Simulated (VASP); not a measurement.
Sn:

```
CELL_PARAMETERS angstrom
0.00000 3.15025 3.15025
3.15025 0.00000 3.15025
3.15025 3.15025 0.00000
ATOMIC_POSITIONS crystal
Sn 0.00000 0.00000 0.00000
Sn 0.25000 0.25000 0.25000
```

This isn't the form of Sn at room conditions, which is tetragonal (white tin).

* Program: VASP 6.6.1
* Task: relaxation of cell and atoms
* Functional: PBE
* Potentials or basis: VASP PAW PBE potentials, recommended
* Cutoff: 200 eV
* k mesh: 8 × 8 × 8
* Occupations: gaussian, width 0.02 eV
* Spin: no spin polarisation

At the start: pressure -8.2 GPa; volume 31.26 Å³/atom.

**Question.** How do energy, volume and symmetry change on relaxing?

**Answer.** After 18 steps the energy has fallen by 35.6 meV/atom and the volume is 29.88 Å³/atom (-4.4 %); space group Fd-3m (No. 227).

Step by step:
```csv
step,energy change (eV),largest force (eV/Å),pressure (GPa),volume (Å³)
1,0.0000,0.0000,-8.19,62.53
2,1.0631,0.0000,36.43,49.16
3,-0.0711,0.0000,-0.45,59.90
4,-0.0713,0.0000,0.07,59.73
5,-0.0713,0.0000,-0.09,59.79
6,-0.0713,0.0000,-0.09,59.79
7,-0.0713,0.0000,-0.08,59.78
8,-0.0713,0.0000,-0.08,59.78
9,-0.0713,0.0000,-0.08,59.78
10,-0.0713,0.0000,-0.08,59.78
11,-0.0713,0.0000,-0.08,59.78
12,-0.0713,0.0000,-0.08,59.78
13,-0.0713,0.0000,-0.07,59.78
14,-0.0713,0.0000,-0.06,59.78
15,-0.0713,0.0000,-0.05,59.77
16,-0.0713,0.0000,-0.02,59.76
17,-0.0713,0.0000,0.04,59.74
18,-0.0713,0.0000,-0.01,59.76
```

Final structure:
```
Sn
1.0
     0.00000    3.10303    3.10303
     3.10303    0.00000    3.10303
     3.10303    3.10303    0.00000
Sn
2
Direct
  0.00000 0.00000 0.00000
  0.25000 0.25000 0.25000
```

Cost: the PBE cell relaxation behind this (2 atoms in its input) took 2.8 min on one MPI rank of AMD EPYC 7R43 (Zen 3). The command was `mpirun -np 1 vasp_std > vasp.out`. The host was shared, so the time is rough.

A second look at the settings:

There is a fault in the input of the VASP run above. ENCUT = 200 eV lies below the default cutoff (ENMAX) of the Sn_d potential. An incomplete basis shows most in the stress, where it acts as a false pressure (Pulay stress), and so also in a relaxed cell. The usual choice for stresses is about 1.3 times the largest ENMAX.

The run was repeated with this line in the INCAR, all else as before:

```
ENCUT = 320
```

|  | first run | second run |
| --- | --- | --- |
| relaxed volume per atom (Å³) | 29.88 | 36.57 |
| relaxed length of the first cell vector (Å) | 4.388 | 4.694 |

With the change the relaxed volume per atom grows by 6.69 Å³ (22 %). As far as this setting goes, the second run's values are the better ones. But the second run ends far from its input cell, whose plane waves it kept, so it should be relaxed again from there. The other settings and the input cell are as before, and weren't tested.

Both runs used VASP 6.6.1, the later one in a build with local bug fixes that don't change this comparison. The second took 59 s on one core of an Intel Xeon Platinum 8375C, on a shared host.
